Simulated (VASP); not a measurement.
# What goes wrong when the modes of GaAs are computed with a bad input

Some phonon runs on GaAs get a fault in the input on purpose. Which of them show, and how? The starting structure is a measured crystal structure from the Crystallography Open Database.

Main program and level: VASP 6.6.1; Kohn-Sham DFT with plane waves and PAW; LDA.

### 1. Starting point

The structure is cubic, space group F-43m (No. 216). Conventional cell: a = 5.654 Å, b = 5.654 Å, c = 5.654 Å, α = 90.00°, β = 90.00°, γ = 90.00°. As has 4 Ga at 2.45 Å nearest. Nearest to Ga lie 4 As at 2.45 Å. Farther neighbours are not listed.

As a file:

```
As Ga
1.0
     0.00000    2.82685    2.82685
     2.82685    0.00000    2.82685
     2.82685    2.82685    0.00000
As Ga
1 1
Direct
  0.75000 0.75000 0.75000
  0.00000 0.00000 0.00000
```

### 2. Reference modes

The cell comes from a relaxation at this level, not shown (44.13 Å³).

Input file INCAR:

```
SYSTEM = GaAs
PREC = Accurate
ENCUT = 450
EDIFF = 1E-08
NELM = 100
ISMEAR = 0
SIGMA = 0.03
LREAL = .FALSE.
ALGO = Normal
GGA = CA
NBANDS = 15
LORBIT = 11
LWAVE = .FALSE.
LCHARG = .FALSE.
KPAR = 4
IBRION = 8
LEPSILON = .TRUE.
ISIF = 2
```

Input file POSCAR:

```
GaAs
1.0
    0.0000000000      2.8047129465      2.8047129465
    2.8047129465      0.0000000000      2.8047129465
    2.8047129465      2.8047129465      0.0000000000
As Ga
1 1
Direct
    0.7500000000      0.7500000000      0.7500000000
    0.0000000000      0.0000000000      0.0000000000
```

Input file KPOINTS:

```
Automatic mesh
0
Gamma
10 10 10
0 0 0
```

Potentials, in the order of the species: As and Ga_d (LDA family, release 64).

On the command line:

```sh
$ mpirun -np 4 vasp_std
```

Output:

```text
[banner, memory and clock lines left out]
running    4 mpi-ranks, on    1 nodes
 distrk:  each k-point on    1 cores,    4 groups
 distr:  one band on    1 cores,    1 groups

 POSCAR found type information on POSCAR AsGa
 POSCAR found :  2 types and       2 ions
 LDA part: xc-table for (Slater(with rela. corr.)+CA(PZ))
 , standard interpolation
 POSCAR, INCAR and KPOINTS ok, starting setup
 FFT: planning ... GRIDC
 FFT: planning ... GRID_SOFT
 FFT: planning ... GRID
 WAVECAR not read
 entering main loop
       N       E                     dE             d eps       ncg     rms          rms(c)
DAV:   1     0.774864416343E+02    0.77486E+02   -0.85241E+03  1448   0.153E+03
DAV:   2    -0.386163867693E+01   -0.81348E+02   -0.77604E+02  1606   0.296E+02
DAV:   3    -0.978396475182E+01   -0.59223E+01   -0.58996E+01  1697   0.664E+01
DAV:   4    -0.987318747057E+01   -0.89223E-01   -0.89208E-01  1698   0.908E+00
DAV:   5    -0.987459774998E+01   -0.14103E-02   -0.14103E-02  1774   0.103E+00    0.306E+00
DAV:   6    -0.968637004512E+01    0.18823E+00   -0.22982E-01  2192   0.881E+00    0.180E+00
DAV:   7    -0.964396481331E+01    0.42405E-01   -0.66868E-02  1984   0.201E+00    0.525E-01
DAV:   8    -0.964077501914E+01    0.31898E-02   -0.90683E-03  1788   0.110E+00    0.108E-01
DAV:   9    -0.964074585584E+01    0.29163E-04   -0.71235E-04  1719   0.338E-01    0.423E-02
DAV:  10    -0.964075076155E+01   -0.49057E-05   -0.40507E-05  2234   0.683E-02    0.222E-02
DAV:  11    -0.964075556842E+01   -0.48069E-05   -0.65105E-06  1564   0.397E-02    0.240E-03
DAV:  12    -0.964075546006E+01    0.10836E-06   -0.46248E-07  2103   0.961E-03    0.191E-03
DAV:  13    -0.964075546118E+01   -0.11223E-08   -0.66626E-08  1725   0.206E-03
   1 F= -.96407555E+01 E0= -.96407555E+01  d E =-.347540E-11
 Linear response reoptimize wavefunctions to high precision
DAV:   1    -0.964075546129E+01   -0.11005E-09   -0.12277E-09  1445   0.294E-04
DAV:   2    -0.964075546133E+01   -0.37289E-10   -0.99981E-11  1020   0.102E-04
 Linear response G [H, r] |phi>, progress :
  Direction:   1
       N       E                     dE             d eps       ncg     rms
RMM:   1    -0.425436006683E+02   -0.42544E+02    0.22831E+02  1652   0.230E+02
RMM:   2    -0.544450124320E+02   -0.11901E+02   -0.41696E+01  2885   0.348E+01
RMM:   3    -0.546774803268E+02   -0.23247E+00   -0.20552E+00  2773   0.817E+00
RMM:   4    -0.547324579996E+02   -0.54978E-01   -0.24565E-01  3023   0.252E+00
RMM:   5    -0.547290313665E+02    0.34266E-02   -0.32683E-02  3003   0.613E-01
RMM:   6    -0.547278269436E+02    0.12044E-02   -0.60845E-03  3114   0.194E-01
RMM:   7    -0.547273463253E+02    0.48062E-03   -0.13657E-04  3113   0.642E-02
RMM:   8    -0.547273706026E+02   -0.24277E-04   -0.22167E-04  3162   0.254E-02
RMM:   9    -0.547273470261E+02    0.23576E-04    0.35488E-05  3088   0.117E-02
RMM:  10    -0.547273367650E+02    0.10261E-04    0.14256E-04  3004   0.644E-03
RMM:  11    -0.547273470669E+02   -0.10302E-04    0.40102E-05  2643   0.428E-03
RMM:  12    -0.547273534879E+02   -0.64210E-05   -0.23791E-05  2260   0.341E-03
RMM:  13    -0.547273522929E+02    0.11950E-05   -0.11862E-05  1866   0.303E-03
RMM:  14    -0.547273541827E+02   -0.18897E-05   -0.30675E-05  1717   0.289E-03
RMM:  15    -0.547273532296E+02    0.95309E-06   -0.21191E-05  1608   0.278E-03
RMM:  16    -0.547273547825E+02   -0.15529E-05   -0.36620E-05  1575   0.274E-03
RMM:  17    -0.547273539156E+02    0.86689E-06   -0.28344E-05  1555   0.268E-03
 Linear response G [H, r] |phi>, progress :
  Direction:   2
       N       E                     dE             d eps       ncg     rms
RMM:   1    -0.416811127785E+02   -0.41681E+02    0.20108E+02  1672   0.230E+02
RMM:   2    -0.562170980383E+02   -0.14536E+02   -0.35905E+01  2871   0.340E+01
RMM:   3    -0.570452276613E+02   -0.82813E+00   -0.20576E+00  2799   0.806E+00
RMM:   4    -0.571119355623E+02   -0.66708E-01   -0.22712E-01  2995   0.243E+00
RMM:   5    -0.571097741169E+02    0.21614E-02   -0.32952E-02  2985   0.597E-01
RMM:   6    -0.571085999411E+02    0.11742E-02   -0.59779E-03  3078   0.180E-01
RMM:   7    -0.571081244289E+02    0.47551E-03   -0.16594E-04  3066   0.587E-02
RMM:   8    -0.571081508105E+02   -0.26382E-04   -0.27674E-04  3133   0.223E-02
RMM:   9    -0.571081234047E+02    0.27406E-04    0.14945E-05  3075   0.981E-03
RMM:  10    -0.571081290656E+02   -0.56609E-05   -0.37929E-05  2967   0.509E-03
RMM:  11    -0.571081227238E+02    0.63418E-05    0.26046E-05  2657   0.323E-03
RMM:  12    -0.571081268801E+02   -0.41563E-05   -0.15341E-05  2283   0.244E-03
RMM:  13    -0.571081266155E+02    0.26455E-06   -0.12709E-05  1891   0.211E-03
RMM:  14    -0.571081268554E+02   -0.23991E-06   -0.15094E-05  1721   0.194E-03
RMM:  15    -0.571081261935E+02    0.66192E-06   -0.84817E-06  1580   0.193E-03
RMM:  16    -0.571081268097E+02   -0.61620E-06   -0.14470E-05  1570   0.185E-03
RMM:  17    -0.571081269129E+02   -0.10318E-06   -0.16377E-05  1519   0.186E-03
 Linear response G [H, r] |phi>, progress :
  Direction:   3
       N       E                     dE             d eps       ncg     rms
RMM:   1    -0.364314018428E+02   -0.36431E+02    0.26747E+02  1633   0.221E+02
RMM:   2    -0.380532169147E+02   -0.16218E+01   -0.34812E+01  2778   0.325E+01
RMM:   3    -0.380990049972E+02   -0.45788E-01   -0.18074E+00  2843   0.796E+00
[...]
dielectric tensor                  component  1 :    22.089     4.762     2.042
 Linear response to external field, progress :
  Direction:   2
       N       E                     dE             d eps       ncg     rms          rms(c)
RMM:   1    -0.276457509617E+00   -0.27646E+00    0.57711E+00  5556   0.819E+00
RMM:   2    -0.264736737296E+01   -0.23709E+01   -0.17836E-02  9880   0.182E+00    0.176E+00
RMM:   3    -0.261477466452E+01    0.32593E-01   -0.33424E-02 10178   0.106E+00    0.105E+00
RMM:   4    -0.266610557859E+01   -0.51331E-01   -0.35682E-02 10154   0.121E+00    0.105E-01
RMM:   5    -0.266658033101E+01   -0.47475E-03   -0.25701E-03 10050   0.340E-01    0.356E-02
RMM:   6    -0.267165537843E+01   -0.50750E-02   -0.23761E-04 10569   0.104E-01    0.201E-02
RMM:   7    -0.267164453006E+01    0.10848E-04   -0.34984E-05 10136   0.360E-02    0.211E-03
RMM:   8    -0.267197798718E+01   -0.33346E-03   -0.42475E-06 10575   0.108E-02    0.827E-04
RMM:   9    -0.267193116806E+01    0.46819E-04    0.33621E-07 10880   0.374E-03    0.362E-04
RMM:  10    -0.267191464595E+01    0.16522E-04   -0.59247E-08 10848   0.119E-03    0.129E-04
RMM:  11    -0.267190641104E+01    0.82349E-05    0.56064E-07 10463   0.498E-04    0.149E-05
RMM:  12    -0.267190518176E+01    0.12293E-05   -0.20219E-07  8128   0.189E-04    0.766E-06
 change of polarisation eV/A/(eV/A) component  2 :     1.102     5.143     0.493
 dielectric tensor                  component  2 :     4.520    22.089     2.021
 Linear response to external field, progress :
  Direction:   3
       N       E                     dE             d eps       ncg     rms          rms(c)
RMM:   1    -0.277646473953E+00   -0.27765E+00    0.57592E+00  5556   0.819E+00
RMM:   2    -0.264794445399E+01   -0.23703E+01   -0.20147E-02  9882   0.182E+00    0.176E+00
RMM:   3    -0.261476482672E+01    0.33180E-01   -0.33156E-02 10176   0.106E+00    0.105E+00
RMM:   4    -0.266605119909E+01   -0.51286E-01   -0.35584E-02 10149   0.121E+00    0.105E-01
RMM:   5    -0.266662009730E+01   -0.56890E-03   -0.25957E-03 10045   0.340E-01    0.353E-02
RMM:   6    -0.267166052783E+01   -0.50404E-02   -0.24217E-04 10564   0.104E-01    0.201E-02
RMM:   7    -0.267164413290E+01    0.16395E-04   -0.37846E-05 10142   0.361E-02    0.213E-03
RMM:   8    -0.267197832670E+01   -0.33419E-03   -0.44983E-06 10578   0.109E-02    0.836E-04
RMM:   9    -0.267193109198E+01    0.47235E-04    0.12313E-07 10865   0.377E-03    0.362E-04
RMM:  10    -0.267191363428E+01    0.17458E-04   -0.28162E-07 10851   0.119E-03    0.130E-04
RMM:  11    -0.267190393445E+01    0.96998E-05    0.51550E-07 10479   0.499E-04    0.143E-05
RMM:  12    -0.267190599873E+01   -0.20643E-05   -0.26116E-07  8106   0.188E-04    0.791E-06
 change of polarisation eV/A/(eV/A) component  3 :     0.907     0.752     5.143
 dielectric tensor                  component  3 :     3.719     3.083    22.089
 Linear response DOF=           2
 Linear response progress:
  Degree of freedom:   1/  2
       N       E                     dE             d eps       ncg     rms          rms(c)
RMM:   1    -0.449816766268E-01   -0.44982E-01    0.62768E-02 11416   0.154E+00
RMM:   2    -0.444105152018E-01    0.57116E-03   -0.42965E-03  9157   0.403E-01    0.825E-02
RMM:   3    -0.443658635559E-01    0.44652E-04   -0.41324E-04 10247   0.128E-01    0.454E-02
RMM:   4    -0.445228686816E-01   -0.15701E-03   -0.10432E-04 10200   0.565E-02    0.408E-03
RMM:   5    -0.445216835146E-01    0.11852E-05   -0.11189E-05 10607   0.169E-02    0.232E-03
RMM:   6    -0.445092224927E-01    0.12461E-04   -0.37257E-07 10159   0.512E-03    0.665E-04
RMM:   7    -0.445090519584E-01    0.17053E-06    0.16587E-07 10485   0.183E-03    0.305E-04
RMM:   8    -0.445078356094E-01    0.12163E-05    0.10691E-07 10251   0.705E-04    0.397E-05
RMM:   9    -0.445077737116E-01    0.61898E-07    0.17640E-08 10779   0.246E-04    0.140E-05
RMM:  10    -0.445077122147E-01    0.61497E-07    0.19701E-08 10226   0.923E-05    0.422E-06
RMM:  11    -0.445076826864E-01    0.29528E-07    0.21693E-08 10368   0.414E-05    0.132E-06
RMM:  12    -0.445076627121E-01    0.19974E-07    0.20811E-08  9095   0.205E-05    0.585E-07
RMM:  13    -0.445077036530E-01   -0.40941E-07    0.26818E-08  5714   0.127E-05    0.474E-07
RMM:  14    -0.445076739645E-01    0.29689E-07    0.24681E-08  5322   0.100E-05    0.151E-07
RMM:  15    -0.445076546313E-01    0.19333E-07    0.24044E-08  4002   0.895E-06    0.260E-08
 first order change of Fermi-energy  -0.13504E+00
 force on displaced ion       1 direction 1 :  -9.638  -0.000  -0.000
 Born effective charge ion    1 direction 1 :  -2.197   0.000   0.000
 Linear response progress:
  Degree of freedom:   2/  2
       N       E                     dE             d eps       ncg     rms          rms(c)
RMM:   1    -0.167305455233E+00   -0.16731E+00    0.10488E-01  6489   0.850E+00
RMM:   2    -0.165550225550E+00    0.17552E-02   -0.25398E-02  9754   0.135E+00    0.442E-02
RMM:   3    -0.165793138125E+00   -0.24291E-03   -0.37698E-03 10182   0.403E-01    0.279E-02
RMM:   4    -0.165598588485E+00    0.19455E-03   -0.12996E-03 10822   0.175E-01    0.926E-03
RMM:   5    -0.165630206872E+00   -0.31618E-04   -0.13481E-04 10603   0.410E-02    0.376E-03
RMM:   6    -0.165623238827E+00    0.69680E-05   -0.20107E-05 10572   0.147E-02    0.499E-04
RMM:   7    -0.165618401460E+00    0.48374E-05   -0.58749E-06 10485   0.606E-03    0.284E-04
RMM:   8    -0.165619629944E+00   -0.12285E-05   -0.92092E-06 10658   0.259E-03    0.940E-05
RMM:   9    -0.165619942553E+00   -0.31261E-06   -0.50950E-06 10482   0.112E-03    0.273E-05
RMM:  10    -0.165619657058E+00    0.28549E-06   -0.12051E-06 10739   0.500E-04    0.174E-05
RMM:  11    -0.165619557503E+00    0.99556E-07   -0.45513E-07 10290   0.233E-04    0.723E-06
RMM:  12    -0.165619589517E+00   -0.32015E-07   -0.53528E-07 10540   0.121E-04    0.176E-06
RMM:  13    -0.165619554722E+00    0.34795E-07   -0.27914E-07 10696   0.680E-05    0.102E-06
RMM:  14    -0.165619547175E+00    0.75471E-08   -0.16994E-07 10621   0.425E-05    0.387E-07
RMM:  15    -0.165619521116E+00    0.26059E-07   -0.64976E-08  8542   0.303E-05    0.282E-07
RMM:  16    -0.165619537403E+00   -0.16287E-07   -0.15364E-08  7480   0.247E-05    0.446E-08
 first order change of Fermi-energy   0.13678E+00
 force on displaced ion       2 direction 1 :  -9.619  -0.000  -0.000
 Born effective charge ion    2 direction 1 :   2.049   0.000   0.000
 Born effective charges drift removed
 Linear response finished
```

It took 3.5 min on 4 MPI ranks of Intel Xeon Platinum 8259CL at 2.50GHz (Skylake/Cascade Lake), shared host; peak memory 1.4 GiB.

Lines that name or quote the potential files are left out of all logs, and their timing lines are given in words.

From OUTCAR (step 2):

```text
ion  position               nearest neighbor table
   1  0.750  0.750  0.750-   2 2.43   2 2.43   2 2.43   2 2.43
   2  0.000  0.000  0.000-   1 2.43   1 2.43   1 2.43   1 2.43

  LATTYP: Found a face centered cubic cell.
 ALAT       =     5.6094258930

 Subroutine GETGRP returns: Found 24 space group operations
 (whereof 24 operations were pure point group operations)

The static configuration has the point symmetry T_d .

 Found     47 irreducible k-points:

   k-points           NKPTS =     47   k-points in BZ     NKDIM =     47   number of bands    NBANDS=     15

   dimension x,y,z NGX =    28 NGY =   28 NGZ =   28
   dimension x,y,z NGXF=    56 NGYF=   56 NGZF=   56

   ENCUT  =  450.0 eV  33.07 Ry    5.75 a.u.   6.86  6.86  6.86*2*pi/ulx,y,z

   NELECT =      18.0000    total number of electrons

 k-points in reciprocal lattice and weights: Automatic mesh
   0.00000000  0.00000000  0.00000000       0.001
   0.10000000  0.00000000  0.00000000       0.008
   0.20000000  0.00000000  0.00000000       0.008
   0.30000000  0.00000000  0.00000000       0.008
   0.40000000  0.00000000  0.00000000       0.008
   0.50000000  0.00000000  0.00000000       0.004
   0.10000000  0.10000000  0.00000000       0.006
   0.20000000  0.10000000  0.00000000       0.024
   0.30000000  0.10000000  0.00000000       0.024
[...]
-0.30000000  0.40000000  0.20000000       0.024
  -0.30000000  0.50000000  0.20000000       0.012

 average (electrostatic) potential at core
       1 -53.5811       2 -67.3259

  Total       -0.0048565     -0.0048565     -0.0048565      0.0000000      0.0000000      0.0000000
  in kB       -0.1763342     -0.1763342     -0.1763342      0.0000000      0.0000000      0.0000000
  external PRESSURE =      -0.1763342 kB  Pullay stress =       0.0000000 kB

  energy-cutoff  :      450.00
  volume of cell :       44.13
      direct lattice vectors                 reciprocal lattice vectors
     0.000000000  2.804712947  2.804712947    -0.178271363  0.178271363  0.178271363
     2.804712947  0.000000000  2.804712947     0.178271363 -0.178271363  0.178271363
     2.804712947  2.804712947  0.000000000     0.178271363  0.178271363 -0.178271363

 POSITION                                       TOTAL-FORCE (eV/Angst)
 -----------------------------------------------------------------------------------
      4.20707      4.20707      4.20707        -0.000000     -0.000000     -0.000000
      0.00000      0.00000      0.00000         0.000000      0.000000      0.000000
 -----------------------------------------------------------------------------------
    total drift:                               -0.000001     -0.000001     -0.000001

 MACROSCOPIC STATIC DIELECTRIC TENSOR (including local field effects in DFT)
 ------------------------------------------------------
          22.089034    -0.000000     0.000000
           0.000000    22.089034     0.000000
          -0.000000    -0.000000    22.089034
 ------------------------------------------------------

 PIEZOELECTRIC TENSOR (including local field effects)  for field in x, y, z        (C/m^2)
          XX          YY          ZZ          XY          YZ          ZX
  --------------------------------------------------------------------------------
  x    -0.00000     0.00000    -0.00000     0.00000     0.88252     0.00000
  y     0.00000    -0.00000     0.00000     0.00000     0.00000     0.88252
  z     0.00000    -0.00000    -0.00000     0.88252     0.00000     0.00000

 BORN EFFECTIVE CHARGES (including local field effects) (in |e|, cummulative output)
 ---------------------------------------------------------------------------------
 ion    1
    1    -2.12801     0.00000    -0.00000
    2    -0.00000    -2.12801     0.00000
    3     0.00000     0.00000    -2.12801
 ion    2
    1     2.12801    -0.00000     0.00000
    2     0.00000     2.12801    -0.00000
    3     0.00000     0.00000     2.12801

 Eigenvectors and eigenvalues of the dynamical matrix
 ----------------------------------------------------

   1 f  =    8.072117 THz    50.718608 2PiTHz  269.256846 cm-1    33.383579 meV
             X         Y         Z           dx          dy          dz
      4.207069  4.207069  4.207069     0.542738    0.106120    0.420361
      0.000000  0.000000  0.000000    -0.562045   -0.109895   -0.435315

   2 f  =    8.072117 THz    50.718608 2PiTHz  269.256846 cm-1    33.383579 meV
             X         Y         Z           dx          dy          dz
      4.207069  4.207069  4.207069     0.433539   -0.137413   -0.525062
      0.000000  0.000000  0.000000    -0.448962    0.142302    0.543741

   3 f  =    8.072117 THz    50.718608 2PiTHz  269.256846 cm-1    33.383579 meV
             X         Y         Z           dx          dy          dz
      4.207069  4.207069  4.207069    -0.002942   -0.672596    0.173595
      0.000000  0.000000  0.000000     0.003047    0.696523   -0.179771

   4 f/i=    0.004042 THz     0.025400 2PiTHz    0.134842 cm-1     0.016718 meV
             X         Y         Z           dx          dy          dz
      4.207069  4.207069  4.207069    -0.162855   -0.683847   -0.152654
      0.000000  0.000000  0.000000    -0.157260   -0.660355   -0.147410

   5 f/i=    0.004042 THz     0.025400 2PiTHz    0.134842 cm-1     0.016718 meV
             X         Y         Z           dx          dy          dz
      4.207069  4.207069  4.207069     0.491958   -0.000000   -0.524832
      0.000000  0.000000  0.000000     0.475058   -0.000000   -0.506802

   6 f/i=    0.004042 THz     0.025400 2PiTHz    0.134842 cm-1     0.016718 meV
             X         Y         Z           dx          dy          dz
      4.207069  4.207069  4.207069    -0.498925    0.223215   -0.467675
      0.000000  0.000000  0.000000    -0.481786    0.215547   -0.451609

 MACROSCOPIC STATIC DIELECTRIC TENSOR IONIC CONTRIBUTION
 ------------------------------------------------------
           1.928628    -0.000000     0.000000
          -0.000000     1.928628    -0.000000
           0.000000    -0.000000     1.928628
 ------------------------------------------------------

 ELASTIC MODULI CONTR FROM IONIC RELAXATION (kBar)
 Direction    XX          YY          ZZ          XY          YZ          ZX
 --------------------------------------------------------------------------------
 XX          -0.0000     -0.0000     -0.0000      0.0000      0.0000      0.0000
 YY          -0.0000     -0.0000     -0.0000      0.0000     -0.0000      0.0000
 ZZ          -0.0000     -0.0000     -0.0000      0.0000     -0.0000      0.0000
 XY           0.0000      0.0000      0.0000   -199.8296      0.0000      0.0000
 YZ           0.0000     -0.0000     -0.0000      0.0000   -199.8296      0.0000
 ZX           0.0000      0.0000      0.0000      0.0000      0.0000   -199.8296
 --------------------------------------------------------------------------------

 PIEZOELECTRIC TENSOR IONIC CONTR  for field in x, y, z        (C/m^2)
          XX          YY          ZZ          XY          YZ          ZX
  --------------------------------------------------------------------------------
  x     0.00000    -0.00000    -0.00000    -0.00000    -0.58415     0.00000
  y     0.00000     0.00000     0.00000     0.00000    -0.00000    -0.58415
  z     0.00000     0.00000     0.00000    -0.58415     0.00000     0.00000
```

Energies printed during the response cycles are not total energies of the cell.

Reference: the zone-centre mode is T2 269.3 cm⁻¹.

### Rerun: too coarse a k mesh for the dielectric tensor

The dielectric tensor of the phonon run in step 2 comes from a 10×10×10 mesh. It converges far more slowly with the k mesh than the energy does, because the transitions with the least energy weigh most and often lie in a small part of the zone. VASP doesn't warn of that, so only denser meshes can show it.

The rerun has a denser mesh (without the modes, to save time). Changes to INCAR:

```diff
-KPAR = 4
-IBRION = 8
```

KPOINTS:

```
Automatic mesh
0
Gamma
40 40 40
0 0 0
```

VASP rounds the bands to 16 for these ranks. The runs of the test:

| run | k mesh | ε∞ xx | Born charge xx of the first As (e) | Born charge xx of the first Ga (e) | wall time |
| --- | --- | --- | --- | --- | --- |
| first run | 10×10×10 | 22.089 | -2.128 | 2.128 | 3.5 min |
| the same again | 10×10×10 | 22.089 | -2.128 | 2.128 | 48 s (on 32 ranks) |
| test | 15×15×15 | 15.901 | -2.065 | 2.065 | 64 s (on 32 ranks) |
| test | 20×20×20 | 14.552 | -2.055 | 2.055 | 2.4 min (on 32 ranks) |
| test | 30×30×30 | 13.974 | -2.051 | 2.051 | 8.5 min (on 32 ranks) |
| rerun | 40×40×40 | 13.874 | -2.051 | 2.051 | 38 min |

The last two rows agree within 0.101 in ε∞ and 0.001 e, so these results are converged in this setting to about that. The first run was on 4 MPI ranks of Intel Xeon Platinum 8259CL at 2.50GHz (Skylake/Cascade Lake), shared host. The new runs used another build of VASP 6.6.1, and the rerun was on 8 MPI ranks of AMD EPYC (Zen 3) in a virtual machine, shared host.

ε∞ xx goes from 22.089 to 13.874 (-37.2 %), the Born charge xx of the first As goes from -2.128 to -2.051 e (-3.6 %) and the Born charge xx of the first Ga goes from 2.128 to 2.051 e (-3.6 %). The new values replace the first ones. Whatever else rests on the first run is still printed as it gave it, and may be off too.

(Part 1 of 2 ends here.)

[Lines on the potential files, build, host, timing and source positions are cut from VASP's logs without a mark.]

[Logs are printed without paths, hosts, clocks, repeated set-up lines and the standing remarks that a program may print on its own settings, such as how far it seeks lower states.]

[Hosts, paths, dates, database ids (printed as entryN), source tags and the programs' standing remarks are cut or masked in the printed files.]
